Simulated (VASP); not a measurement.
# GaAs (F-43m) in VASP: G0W0 quasiparticle levels with PBE

Aim: the G0W0 quasiparticle levels of GaAs with PBE.

Everything below comes from runs of VASP 6.6.1. Logs are shortened: lines on timing, memory, paths and dates and some standing lists are left out, and cuts for length are marked.

## 1. The cell of the first run

The structure is cubic, space group F-43m (No. 216). The conventional cell has a = 5.666 Å, b = 5.666 Å, c = 5.666 Å, α = 90.00°, β = 90.00°, γ = 90.00°. Within 3.2 Å of Ga (site symmetry -43m) lie 4 As at 2.45 Å. As (site symmetry -43m) has 4 Ga at 2.45 Å within 3.2 Å.

## 2. G0W0 quasiparticle levels, PBE

File POSCAR:

```
GaAs
1.0
    0.0000000000      2.8330850947      2.8330850947
    2.8330850947      0.0000000000      2.8330850947
    2.8330850947      2.8330850947      0.0000000000
Ga As
1 1
Direct
    0.0000000000      0.0000000000      0.0000000000
    0.2500000000      0.2500000000      0.2500000000
```

File INCAR.step1:

```
  PREC = Accurate
  ENCUT = 500
  EDIFF = 1E-8
  ISMEAR = 0
  SIGMA = 0.01
  LREAL = F
  LASPH = T
  NELM = 80
  ALGO = Normal
  LWAVE = T
  LCHARG = F
  GGA = PE
```

File INCAR.step2:

```
  PREC = Accurate
  ENCUT = 500
  EDIFF = 1E-8
  ISMEAR = 0
  SIGMA = 0.01
  LREAL = F
  LASPH = T
  NELM = 1
  ALGO = Exact
  LWAVE = T
  LCHARG = F
  GGA = PE
  NBANDS = 39
  LOPTICS = T
  ISTART = 1
```

File INCAR.step3:

```
  PREC = Accurate
  ENCUT = 500
  EDIFF = 1E-8
  ISMEAR = 0
  SIGMA = 0.01
  LREAL = F
  LASPH = T
  ALGO = EVGW0
  LWAVE = F
  LCHARG = F
  GGA = PE
  NELMGW = 1
  NBANDS = 39
  ENCUTGW = 60.0
  NOMEGA = 48
  PRECFOCK = Fast
  ISTART = 1
  NBANDSGW = 17
```

File KPOINTS:

```
regular mesh
0
Gamma
  4 4 4
```

Potentials or basis: VASP PAW PBE potentials, release 64 (Ga_d_GW, As_GW).

Run with:

```bash
$ cat potpaw_PBE.64/Ga_d_GW/POTCAR potpaw_PBE.64/As_GW/POTCAR > POTCAR
$ cp INCAR.step1 INCAR
$ mpirun -np 1 vasp_std > vasp.out
$ cp INCAR.step2 INCAR
$ mpirun -np 1 vasp_std > vasp.out
$ cp INCAR.step3 INCAR
$ mpirun -np 1 vasp_std > vasp.out
```

OUTCAR:

```text
PREC = Accurate
   ENCUT = 500
   EDIFF = 1E-8
   ISMEAR = 0
   LREAL = F
   LASPH = T
   GGA = PE
   NELMGW = 1
   ENCUTGW = 60.0
   PRECFOCK = Fast
   ISTART = 1

 ion  position               nearest neighbor table
   1  0.000  0.000  0.000-   2 2.45   2 2.45   2 2.45   2 2.45
   2  0.250  0.250  0.250-   1 2.45   1 2.45   1 2.45   1 2.45

  LATTYP: Found a face centered cubic cell.
 ALAT       =     5.6661701894

  Lattice vectors:

 A1 = (   0.0000000000,   2.8330850947,   2.8330850947)
 A2 = (   2.8330850947,   0.0000000000,   2.8330850947)
 A3 = (   2.8330850947,   2.8330850947,   0.0000000000)

Analysis of symmetry for initial positions (statically):
=====================================================================
 Subroutine PRICEL returns:
 Original cell was already a primitive cell.

 Routine SETGRP: Setting up the symmetry group for a
 face centered cubic supercell.

 Subroutine GETGRP returns: Found 24 space group operations
 (whereof 24 operations were pure point group operations)
 out of a pool of 48 trial point group operations.

The static configuration has the point symmetry T_d .

Analysis of symmetry for dynamics (positions and initial velocities):
=====================================================================
 Subroutine PRICEL returns:
 Original cell was already a primitive cell.

 Routine SETGRP: Setting up the symmetry group for a
 face centered cubic supercell.

 Subroutine GETGRP returns: Found 24 space group operations
 (whereof 24 operations were pure point group operations)
 out of a pool of 48 trial point group operations.

The dynamic configuration has the point symmetry T_d .

 Subroutine INISYM returns: Found 24 space group operations
 (whereof 24 operations are pure point group operations),
 and found     1 'primitive' translations

----------------------------------------------------------------------------------------

                                     Primitive cell

  volume of cell :      45.4788

  direct lattice vectors                    reciprocal lattice vectors
     0.000000000  2.833085095  2.833085095    -0.176486051  0.176486051  0.176486051
     2.833085095  0.000000000  2.833085095     0.176486051 -0.176486051  0.176486051
     2.833085095  2.833085095  0.000000000     0.176486051  0.176486051 -0.176486051

  length of vectors
     4.006587364  4.006587364  4.006587364     0.305682807  0.305682807  0.305682807

  position of ions in fractional coordinates (direct lattice)
     0.000000000  0.000000000  0.000000000
     0.250000000  0.250000000  0.250000000

  ion indices of the primitive-cell ions
   primitive index   ion index
                 1           1
                 2           2

----------------------------------------------------------------------------------------

 KPOINTS: regular mesh

Automatic generation of k-mesh.
 Grid dimensions read from file:
 generate k-points for:    4    4    4

 Generating k-lattice:

  Cartesian coordinates                     Fractional coordinates (reciprocal lattice)
    -0.044121513  0.044121513  0.044121513     0.250000000  0.000000000  0.000000000
     0.044121513 -0.044121513  0.044121513     0.000000000  0.250000000  0.000000000
     0.044121513  0.044121513 -0.044121513     0.000000000  0.000000000  0.250000000

  Length of vectors
     0.076420702  0.076420702  0.076420702

  Shift w.r.t. Gamma in fractional coordinates (k-lattice)
     0.000000000  0.000000000  0.000000000

 Subroutine IBZKPT returns following result:
 ===========================================

 Found      8 irreducible k-points:

 Following reciprocal coordinates:
            Coordinates               Weight
  0.000000  0.000000  0.000000      1.000000
  0.250000  0.000000  0.000000      8.000000
  0.500000  0.000000  0.000000      4.000000
  0.250000  0.250000  0.000000      6.000000
  0.500000  0.250000  0.000000     24.000000
 -0.250000  0.250000  0.000000     12.000000
  0.500000  0.500000  0.000000      3.000000
 -0.250000  0.500000  0.250000      6.000000
   k-points           NKPTS =      8   k-points in BZ     NKDIM =     64   number of bands    NBANDS=     39
   number of dos      NEDOS =    301   number of ions     NIONS =      2
   total plane-waves  NPLWV =  27000
   dimension x,y,z NGX =    30 NGY =   30 NGZ =   30
   dimension x,y,z NGXF=    60 NGYF=   60 NGZF=   60
   ions per type =               1   1
   NGX,Y,Z   is equivalent  to a cutoff of  12.45, 12.45, 12.45 a.u.
   NGXF,Y,Z  is equivalent  to a cutoff of  24.90, 24.90, 24.90 a.u.
 SYSTEM =  unknown system
   PREC   = accura    normal or accurate (medium, high low for compatibility)
   ISTART =      1    job   : 0-new  1-cont  2-samecut
   ICHARG =      0    charge: 1-file 2-atom 10-const
   ISPIN  =      1    spin polarized calculation?
   LNONCOLLINEAR =      F non collinear calculations
   LSORBIT =      F    spin-orbit coupling
   LASPH  =      T    aspherical Exc in radial PAW
   ENCUT  =  500.0 eV  36.75 Ry    6.06 a.u.   7.30  7.30  7.30*2*pi/ulx,y,z
   NELM   =     60;   NELMIN=  2; NELMDL=  0     # of ELM steps
   EDIFF  = 0.1E-07   stopping-criterion for ELM
   LREAL  =      F    real-space projection
   EDIFFG = 0.1E-06   stopping-criterion for IOM
   NSW    =      0    number of steps for IOM
   IBRION =     -1    ionic relax: 0-MD 1-quasi-New 2-CG
   NFREE  =      0    steps in history (QN), initial steepest desc. (CG)
   ISIF   =      0    stress and relaxation
   ISYM   =      3    0-nonsym 1-usesym 2-fastsym
   POTIM  = 0.5000    time-step for ionic-motion
   TEBEG  =    0.0;   TEEND  =   0.0 temperature during run
   PSTRESS=    0.0 pullay stress
   NELECT =      18.0000    total number of electrons
   NUPDOWN=      -1.0000    fix difference up-down
   EMIN   =  10.00;   EMAX   =-10.00  energy-range for DOS
   EFERMI =   0.00;   METHOD = LEGACY
   ISMEAR =     0;   SIGMA  =   0.01  broadening in eV -4-tet -1-fermi 0-gaus
   EFERMI_NEDOS =   21; number of points for ismear=-14 and -15
   IALGO  =     38    algorithm
   IMIX   =      4    mixing-type and parameters
     AMIX     =   0.40;   BMIX     =  1.00
     AMIX_MAG =   1.60;   BMIX_MAG =  1.00
  volume/ion in A,a.u.               =      22.74       153.45
  Fermi-wavevector in a.u.,A,eV,Ry     =   1.201977  2.271407 19.656990  1.444748
  Thomas-Fermi vector in A             =   2.337771
   LORBIT       =      0    0 simple, 1 ext, 2 COOP (PROOUT), +10 PAW based schemes
   GGA     = PE    functional components
   LHFCALC =     T    Hartree Fock is set to
   PRECFOCK=fast      Normal, Fast or Accurate (Low or Medium for compatibility)
   ENCUT4O =  -1.0   cutoff for four orbital integrals eV
   NKREDX  =     1    reduce k-point grid by
   NKREDY  =     1    reduce k-point grid by
   NKREDZ  =     1    reduce k-point grid by
   AEXX    =    1.0000 exact exchange contribution
   HFSCREEN=    0.0000 screening length (either q_TF or 0.3 A-1)
   HFSCREENC=   0.0000 screening length for correlation (either q_TF or 0.3 A-1)
   ENCUTFOCK=  -1.0 apply spherical cutoff to Coloumb kernel
   IVDW    =     0    specifies the selected vdW correction
   LEPSILON=     F    determine dielectric tensor
   LRPA    =     F    only Hartree local field effects (RPA)
   LRPAFORCE           =     F    calculate RPA forces
   ENCUTGW             =  60.0    cutoff for response function in eV
   ENCUTGWSOFT         =  48.0    soft cutoff for Coulomb kernel in GW response function in eV
   ENCUTLF             =  -1.0    cutoff for local field effects
   NELMGW              =     1    number of iterations in solving QP/BSE equation
   NELMHF              =     1    number of iterations in the inner HF iteration
   NKREDLFX            =     1    NKREDLFY  =   1   NKREDLFZ  =   1
 non-spin polarized calculation
 Gauss-broadening in eV      SIGMA  =   0.01
  energy-cutoff  :      500.00
  volume of cell :       45.48
 maximum number of plane-waves:      1174
 NGX is ok and might be reduce to    30
  NGX = 18; NGY = 18; NGZ = 18
   NGX = 15   NGY = 15   NGZ = 15
 maximum number of plane-waves:        59
 NGX is ok and might be reduce to    14

 QP shifts <psi_nk| G(iteration)W_0 |psi_nk>: iteration 1
 for sc-GW calculations column KS-energies equals QP-energies in previous step
 and V_xc(KS)=  KS-energies - (<T + V_ion + V_H > + <T+V_H+V_ion>^1  + <V_x>^1)

 k-point   1 :       0.0000    0.0000    0.0000
  band No.  KS-energies  QP-energies   sigma(KS)   V_xc(KS)     V^pw_x(r,r')   Z            occupation Imag(sigma)

      1     -11.0129     -14.3272     -26.6381     -21.7135     -35.0689       0.6730       2.0000       0.2853
      2     -11.0129     -14.3272     -26.6381     -21.7135     -35.0689       0.6730       2.0000       0.2853
      3     -11.0129     -14.3272     -26.6381     -21.7135     -35.0689       0.6730       2.0000       0.2853
      4     -10.9369     -14.2825     -26.7729     -21.8123     -35.1674       0.6744       2.0000       0.2517
      5     -10.9369     -14.2825     -26.7729     -21.8123     -35.1674       0.6744       2.0000       0.2517
      6      -8.8466      -8.9117     -11.2280     -11.1257     -18.0789       0.6360       2.0000       1.0252
[... 9 lines left out ...]
     16      13.8927      14.2273      -9.3460      -9.7894      -4.4837       0.7546       0.0000      -0.3534
     17      15.3359      15.4543      -7.5225      -7.6797      -2.2097       0.7533       0.0000      -0.4652

 k-point   2 :       0.2500    0.0000    0.0000
  band No.  KS-energies  QP-energies   sigma(KS)   V_xc(KS)     V^pw_x(r,r')   Z            occupation Imag(sigma)

      1     -11.0534     -14.2889     -26.3141     -21.4982     -34.7432       0.6718       2.0000       0.3017
      2     -11.0021     -14.3235     -26.6663     -21.7352     -35.0963       0.6736       2.0000       0.2839
      3     -11.0021     -14.3235     -26.6663     -21.7352     -35.0963       0.6736       2.0000       0.2839
      4     -10.9365     -14.2885     -26.7725     -21.8131     -35.1700       0.6759       2.0000       0.2518
      5     -10.9365     -14.2885     -26.7725     -21.8131     -35.1700       0.6759       2.0000       0.2518
      6      -8.1606      -8.2759     -11.6656     -11.4905     -18.2864       0.6585       2.0000       0.9759
[... 9 lines left out ...]
     16      12.8140      13.0296      -8.7565      -9.0403      -3.9638       0.7598       0.0000      -0.3150
     17      15.7054      16.0582      -8.1887      -8.6561      -2.8176       0.7548       0.0000      -0.5486

 k-point   3 :       0.5000    0.0000    0.0000
  band No.  KS-energies  QP-energies   sigma(KS)   V_xc(KS)     V^pw_x(r,r')   Z            occupation Imag(sigma)

      1     -11.0882     -14.2699     -26.1047     -21.3592     -34.5345       0.6705       2.0000       0.3123
      2     -10.9942     -14.3183     -26.6814     -21.7461     -35.1078       0.6735       2.0000       0.2819
      3     -10.9942     -14.3183     -26.6814     -21.7461     -35.1078       0.6735       2.0000       0.2819
      4     -10.9329     -14.2869     -26.7853     -21.8250     -35.1886       0.6762       2.0000       0.2534
      5     -10.9329     -14.2869     -26.7853     -21.8250     -35.1886       0.6762       2.0000       0.2534
      6      -7.0975      -7.2237     -12.2931     -12.1054     -18.5594       0.6727       2.0000       0.8557
[... 9 lines left out ...]
     16      15.6408      16.1164      -8.9390      -9.5743      -3.5353       0.7488       0.0000      -0.5725
     17      16.2374      16.9974      -9.3001     -10.3153      -3.7276       0.7486       0.0000      -0.6806

 k-point   4 :       0.2500    0.2500    0.0000
  band No.  KS-energies  QP-energies   sigma(KS)   V_xc(KS)     V^pw_x(r,r')   Z            occupation Imag(sigma)

      1     -11.0734     -14.2916     -26.2502     -21.4562     -34.6835       0.6713       2.0000       0.3053
      2     -10.9896     -14.3220     -26.7034     -21.7627     -35.1334       0.6745       2.0000       0.2823
      3     -10.9896     -14.3220     -26.7034     -21.7627     -35.1334       0.6745       2.0000       0.2823
      4     -10.9482     -14.2765     -26.7269     -21.7777     -35.1209       0.6725       2.0000       0.2533
      5     -10.9309     -14.2859     -26.7853     -21.8254     -35.1861       0.6764       2.0000       0.2516
      6      -7.9267      -8.0399     -11.7254     -11.5549     -18.2656       0.6638       2.0000       0.9584
[... 37 lines left out ...]
      2     -10.9905     -14.3194     -26.6939     -21.7527     -35.1177       0.6737       2.0000       0.2791
      3     -10.9883     -14.3207     -26.7049     -21.7654     -35.1361       0.6746       2.0000       0.2830
      4     -10.9386     -14.2803     -26.7625     -21.8061     -35.1609       0.6742       2.0000       0.2518
      5     -10.9365     -14.2825     -26.7696     -21.8116     -35.1698       0.6749       2.0000       0.2525
      6      -7.2204      -7.3392     -12.1018     -11.9254     -18.4075       0.6730       2.0000       0.8751
[... 9 lines left out ...]
     16      16.4570      16.9255      -8.6668      -9.2905      -3.1864       0.7511       0.0000      -0.6257
     17      17.0814      17.3609      -7.9055      -8.2758      -2.5699       0.7546       0.0000      -0.5764

 k-point   7 :       0.5000    0.5000    0.0000
  band No.  KS-energies  QP-energies   sigma(KS)   V_xc(KS)     V^pw_x(r,r')   Z            occupation Imag(sigma)

      1     -11.1193     -14.2850     -26.0593     -21.3303     -34.4973       0.6694       2.0000       0.3155
      2     -10.9650     -14.3206     -26.7732     -21.8165     -35.2034       0.6770       2.0000       0.2797
      3     -10.9650     -14.3206     -26.7732     -21.8165     -35.2034       0.6770       2.0000       0.2797
      4     -10.9617     -14.2802     -26.6737     -21.7377     -35.0675       0.6723       2.0000       0.2564
      5     -10.9245     -14.2854     -26.7974     -21.8384     -35.2039       0.6777       2.0000       0.2511
      6      -6.3604      -6.4311     -12.4298     -12.3267     -18.4557       0.6860       2.0000       0.7810
[... 9 lines left out ...]
     16      17.1100      17.5065      -9.3407      -9.8664      -4.0735       0.7542       0.0000      -0.6211
     17      17.1100      17.5065      -9.3407      -9.8664      -4.0735       0.7542       0.0000      -0.6211

 k-point   8 :      -0.2500    0.5000    0.2500
  band No.  KS-energies  QP-energies   sigma(KS)   V_xc(KS)     V^pw_x(r,r')   Z            occupation Imag(sigma)

      1     -11.1063     -14.2686     -26.0669     -21.3421     -34.5087       0.6693       2.0000       0.3168
      2     -10.9828     -14.3279     -26.7265     -21.7766     -35.1519       0.6758       2.0000       0.2782
      3     -10.9696     -14.3091     -26.7335     -21.7885     -35.1609       0.6753       2.0000       0.2779
      4     -10.9472     -14.2905     -26.7484     -21.7933     -35.1477       0.6747       2.0000       0.2544
      5     -10.9327     -14.2813     -26.7721     -21.8166     -35.1745       0.6757       2.0000       0.2516
      6      -6.3037      -6.3796     -12.5515     -12.4411     -18.5787       0.6875       2.0000       0.7689
[... 9 lines left out ...]
     16      17.0678      17.4754      -8.9288      -9.4699      -3.3931       0.7532       0.0000      -0.6871
     17      17.4175      18.0397      -9.1471      -9.9797      -3.5746       0.7474       0.0000      -0.6834
```

Run time: 2.4 min. Hardware: 1 thread of Intel Xeon Platinum 8375C at 2.90GHz (Ice Lake), shared host; peak memory 0.43 GiB.

What came out:

| Item | Value |
| --- | --- |
| Quasiparticle gap | 1.37 eV |
| Least direct quasiparticle gap | 1.37 eV |
| Band gap of the starting levels on the mesh | 0.45 eV |
| Least direct gap of the starting levels on the mesh | 0.45 eV |

Caveat: the k points lie up to 0.48 Å⁻¹ apart; screening cutoff and mesh are small and nothing is extrapolated, so the quasiparticle values aren't converged.

A second look at the settings:

The output of the VASP run above holds a warning:

```
Automatic setting of frequency mesh for GW failed. Frequency mesh
properly not suitable for determining QP energies. Consider
increasing number of kpoints.
```

The frequency grid, with NOMEGA = 48 and OMEGAMAX left to VASP, is too coarse for a Kohn–Sham gap of 0.45 eV. The warning speaks of k-points, but it appears when OMEGAMAX/NOMEGA is more than about half the Kohn–Sham gap, and a denser frequency grid ends it on the same k mesh.

So the calculation was run again with these lines in the INCAR, all else as before:

```
NOMEGA = 144
OMEGAMAX = 30
```

The warning no longer appears. A third run, with NOMEGA = 240, tests whether that is enough.

|  | first run | second run | third run |
| --- | --- | --- | --- |
| quasiparticle gap (eV) | 1.37 | 1.36 | 1.35 |

Here the coarse grid did little harm: the three gaps lie within 0.02 eV. That could only be known by checking. The k mesh, the bands and the response cutoff are unchanged, so this says nothing about their convergence.

All runs used VASP 6.6.1, the later ones in a build with local bug fixes that don't change this comparison. The second took 89 s on one core of an Intel Xeon 6975P-C, on a shared host.
